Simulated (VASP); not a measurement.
# Zn (Zinc): structure and properties in VASP, part 2 of 2

What structure does Zn (Zinc) take at this level, and what are its properties? The start is a cell from a database of measured crystal structures.

VASP 6.6.1; PBEsol; plane waves and PAW (Zn).

Still holding for the runs below: The k-mesh is coarse for a metal.

So far. Step 8 (Volume scan with PBEsol, volume scale 0.96): The run ends at a pressure of 4.48 GPa.

## (9) Volume scan with PBEsol, volume scale 0.98 (continued)

The pressure falls from 4.48 to 2.11 GPa.

The run ends at a pressure of 2.11 GPa.

## (10) Volume scan with PBEsol, volume scale 1

Input file INCAR:

```
SYSTEM = Zn
PREC = Accurate
ENCUT = 400
EDIFF = 1E-06
NELM = 100
ISMEAR = 1
SIGMA = 0.2
LREAL = .FALSE.
ALGO = Normal
GGA = PS
NBANDS = 18
LORBIT = 11
LWAVE = .FALSE.
LCHARG = .FALSE.
KPAR = 2
ISIF = 2
```

Input file POSCAR:

```
Zn
1.0
    2.6899057505      0.0000000000      0.0000000000
   -1.3449528752      2.3295267136      0.0000000000
    0.0000000000      0.0000000000      4.4411008974
Zn
2
Direct
    0.3333333333      0.6666666667      0.2500000000
    0.6666666667      0.3333333333      0.7500000000
```

Input file KPOINTS:

```
Automatic mesh
0
Gamma
8 8 5
0 0 0
```

Potentials, in the order of the species: Zn (PBE family, release 64).

The run is started by

```console
$ mpirun -np 2 vasp_std
```

Elapsed: 2.8 s, on 2 MPI ranks of AMD EPYC 9R45, shared host; peak memory 0.2 GiB.

The pressure falls from 2.11 to 0.02 GPa.

The run ends at a pressure of 0.02 GPa.

## (11) Volume scan with PBEsol, volume scale 1.02

INCAR is that of step 10.

Input file POSCAR:

```
Zn
1.0
    2.7077202150      0.0000000000      0.0000000000
   -1.3538601075      2.3449544924      0.0000000000
    0.0000000000      0.0000000000      4.4705130188
Zn
2
Direct
    0.3333333333      0.6666666667      0.2500000000
    0.6666666667      0.3333333333      0.7500000000
```

KPOINTS is that of step 10.

The run is started by

```console
$ mpirun -np 2 vasp_std
```

Run time: 2.8 s. Hardware: 2 MPI ranks; peak memory 0.2 GiB; 4.4 s of CPU time.

The pressure falls from 0.02 to -1.81 GPa.

The run ends at a pressure of -1.81 GPa.

## (12) Volume scan with PBEsol, volume scale 1.04

INCAR is that of step 11.

Input file POSCAR:

```
Zn
1.0
    2.7253033065      0.0000000000      0.0000000000
   -1.3626516532      2.3601818963      0.0000000000
    0.0000000000      0.0000000000      4.4995431375
Zn
2
Direct
    0.3333333333      0.6666666667      0.2500000000
    0.6666666667      0.3333333333      0.7500000000
```

KPOINTS is that of step 11.

The run is started by

```console
$ mpirun -np 2 vasp_std
```

Wall time 2.6 s (2 MPI ranks); peak memory 0.19 GiB; 4.4 s of CPU time.

The pressure falls from -1.81 to -3.41 GPa.

The run ends at a pressure of -3.41 GPa.

## (13) Volume scan with PBEsol, volume scale 1.06

A prediction first. A least-squares parabola for the 6 pressures of evenly scaled cells so far, P = 0.02 -98.1 t +277 t² GPa with t = ln(V/V₁) and V₁ the volume at scale 1, gives -4.76 GPa at t = +0.0583.

INCAR is that of step 12.

Input file POSCAR:

```
Zn
1.0
    2.7426623943      0.0000000000      0.0000000000
   -1.3713311971      2.3752153074      0.0000000000
    0.0000000000      0.0000000000      4.5282034207
Zn
2
Direct
    0.3333333333      0.6666666667      0.2500000000
    0.6666666667      0.3333333333      0.7500000000
```

KPOINTS is that of step 12.

The run is started by

```console
$ mpirun -np 2 vasp_std
```

Run time: 2.6 s. Hardware: 2 MPI ranks; peak memory 0.2 GiB; 4.4 s of CPU time.

The pressure falls from -3.41 to -4.82 GPa. The parabola predicted -4.76 GPa, +0.06 GPa off.

## (14) The series together

Times are for 2 MPI ranks of AMD EPYC 9R45, shared host. The runs compared:

```tsv
no.	volume scale	energy above the lowest point (meV/atom)	pressure (GPa)	time	memory (GiB)
1	0.94	20.92	7.154	2.6 s	0.2
2	0.96	9.76	4.476	2.8 s	0.19
3	0.98	3.02	2.107	2.8 s	0.2
4	1	0	0.02283	2.8 s	0.2
5	1.02	0.51	-1.811	2.8 s	0.2
6	1.04	4.07	-3.412	2.6 s	0.19
7	1.06	10.22	-4.816	2.6 s	0.2
```

## (15) Fit for PBEsol

This step: Birch-Murnaghan fit, PBEsol; plane waves and PAW (VASP 6.6.1).

Derived from the runs above.

Numbers from this step:

```
pressure derivative of the bulk modulus : 5.048
r.m.s. error of the fit                 : 2.80e-5 eV/atom
minimum inside the sampled range        : yes
bulk modulus                            : 94.97 GPa
equilibrium volume of the fit           : 14.01 Å³/atom
```

Table of energy above the fitted minimum by volume:

```tsv
volume (Å³/atom)	energy above the fitted minimum (eV/atom)
13.080	0.0211
13.358	0.00992
13.636	0.00319
13.914	1.6e-4
14.193	6.7e-4
14.471	0.00423
14.749	0.0104
```

The fit over cells of fixed shape and fractional positions puts the volume +0.69 % from the relaxed one. At a finite cutoff and mesh the minimum of the energy and the zero of the stress don't quite coincide, and the relaxation stops at a threshold.

## (16) Relaxing the atoms (PBEsol) with a changed input

This step: PBEsol; plane waves and PAW (Zn) (VASP 6.6.1).

This run is made with a changed input; what comes of it follows.

Edit INCAR of step 13 so:

```diff
@@ -4,3 +4,3 @@
 EDIFF = 1E-06
-NELM = 100
+NELM = 51
 ISMEAR = 1
@@ -15,2 +15,6 @@
 KPAR = 2
+IBRION = 1
+NSW = 30
 ISIF = 2
+EDIFFG = -0.01
+POTIM = 2
```

Input file POSCAR:

```
Zn
1.0
    2.6899057505      0.0000000000      0.0000000000
   -1.3449528752      2.3295267136      0.0000000000
    0.0000000000      0.0000000000      4.4411008974
Zn
2
Direct
    0.3333333333      0.6666666667      0.2500000000
    0.6666666667      0.3333333333      0.7500000000
```

KPOINTS is that of step 13.

The run is started by

```console
$ mpirun -np 2 vasp_std
```

Elapsed: 2.8 s, on 2 MPI ranks; peak memory 0.2 GiB.

The run converged. In energy (within 2 meV an atom) it ends like the sound relaxation.

Energy and pressure equal those of the sound run on this cell, within 0.05 meV an atom and 0.01 GPa.

Settings moved from the usual: NELM = 51, NSW = 30, POTIM = 2.0 and IBRION = 1.

## (17) What came out

```
relaxed volume                            : 13.91 Å³/atom
relaxed conventional cell a, b, c         : 2.690, 2.690, 4.441 Å; angles 90.0, 90.0, 120.0°
space group after relaxing, within 0.02 Å : P6_3/mmc (No. 194)
band gap                                  : none, a metal
DOS at the Fermi level                    : 0.302 states/eV/cell
bulk modulus from the fit                 : 95.0 GPa
volume from the fit                       : 14.0 Å³/atom
```

What this shows: With PBEsol, Zn (Zinc) relaxes to 13.91 Å³/atom in space group P6_3/mmc (held by the symmetry of the run), comes out as a metal and has a bulk modulus of 95.0 GPa at fixed shape and positions, an upper bound. Against the listed cell the volume lies -8.5 % (a +0.9 %, c -10.2 %). Band structure (PBEsol): Of the bands kept, 4 cross the Fermi level on this path. The k-sampling is coarse for a metal, so the Fermi level, pressures and the shape of the cell carry errors. No search among competing phases was made. All values are for a static lattice at zero temperature.

## Correction: too coarse a k mesh for zinc's shape

The run discussed here is shown in an earlier part, not in this one.

The cell relaxation of Zn at PBEsol with a starting volume of 13.95 Å³ an atom has an 8×8×5 mesh, and ends at c/a = 1.651, where about 1.86 is measured. Zinc's energy changes very little with c/a, and its unusually long axis comes from details of the Fermi surface. On a coarse mesh the sampling error is larger than that, and makes false minima. VASP doesn't warn of it.

Below, "first run" is the cell relaxation of Zn at PBEsol with a starting volume of 13.95 Å³ an atom. The reruns start where that run ended, on denser meshes, with tighter thresholds and a higher cutoff for a clean stress. Each is started again from its own end until its cell changes by under 0.1 %. Changes from the first run's INCAR to the rerun's:

```diff
-ENCUT = 400
+ENCUT = 520
-EDIFF = 1E-06
+EDIFF = 1E-08
-KPAR = 2
+KPAR = 4
-NSW = 60
+NSW = 80
-EDIFFG = -0.01
+EDIFFG = -0.002
```

The rerun's KPOINTS:

```
Automatic mesh
0
Gamma
54 54 30
0 0 0
```

KPAR sets how the ranks divide the work, and VASP may round the number of bands up to suit it. Started by `mpirun -np 8 vasp_std`, the last run ends with:

```text
DAV:  12    -0.316974103092E+01    0.28722E-06   -0.17267E-08132438   0.260E-03    0.528E-04
DAV:  13    -0.316974104687E+01   -0.15948E-07   -0.77829E-09 84402   0.143E-03    0.594E-05
DAV:  14    -0.316974104729E+01   -0.41609E-09   -0.15945E-09 82268   0.383E-04
   1 F= -.31697410E+01 E0= -.31697806E+01  d E =-.316974E+01
 curvature:   0.00 expect dE= 0.000E+00 dE for cont linesearch  0.000E+00
 trial: gam= 0.00000 g(F)=  0.183E-46 g(S)=  0.297E-06 ort = 0.000E+00 (trialstep = 0.100E+01)
 search vector abs. value=  0.297E-06
 reached required accuracy - stopping structural energy minimisation
```

The runs side by side:

| run | ENCUT (eV) | k mesh | lattice constant a (Å) | lattice constant c (Å) | c/a | wall time |
| --- | --- | --- | --- | --- | --- | --- |
| first run | 400 | 8×8×5 | 2.690 | 4.441 | 1.651 | 4.2 s on 2 ranks |
| the same again | 400 | 8×8×5 | 2.690 | 4.441 | 1.651 | 6.5 s on 2 ranks |
| test | 520 | 20×20×12 | 2.640 | 4.669 | 1.769 | 5.7 min on 2 ranks, 2 runs |
| test | 520 | 26×26×14 | 2.630 | 4.721 | 1.795 | 8.7 min on 2 ranks, 2 runs |
| test | 520 | 30×30×16 | 2.606 | 4.851 | 1.861 | 9.2 min on 4 ranks, 3 runs |
| test | 520 | 36×36×20 | 2.610 | 4.830 | 1.851 | 21 min on 4 ranks, 3 runs |
| test | 520 | 46×46×24 | 2.615 | 4.799 | 1.835 | 17 min on 8 ranks, 3 runs |
| rerun | 520 | 54×54×30 | 2.613 | 4.811 | 1.841 | 52 min on 8 ranks, 3 runs |

The last three rows agree within 0.031 Å and 0.016 in c/a, so the tabulated values have converged to about that. The first run was on 2 MPI ranks of AMD EPYC 9R45 (Zen 5), shared host. The later ones used another build of VASP 6.6.1, on AMD EPYC (Zen 3, Zen 4 and Zen 5) in virtual machines on shared hosts, so their times compare only roughly.

The lattice constant a goes from 2.690 to 2.613 Å (-2.9 %), the lattice constant c goes from 4.441 to 4.811 Å (+8.3 %) and c/a goes from 1.651 to 1.841 (+11.5 %). The short axis came from the settings, and isn't this functional's prediction for zinc. Other numbers and conclusions above that rest on the first settings weren't redone in this section, and may shift too.

[Lines on the potential files, build, host, timing and source positions are cut from VASP's logs without a mark.]

[Logs are printed without paths, hosts, clocks, repeated set-up lines and the standing remarks that a program may print on its own settings, such as how far it seeks lower states.]

[Hosts, paths, dates, database ids (printed as entryN), source tags and the programs' standing remarks are cut or masked in the printed files.]

[In band tables of VASP the shares of atoms and orbitals are scaled to a sum of 1 inside the atoms' spheres.]
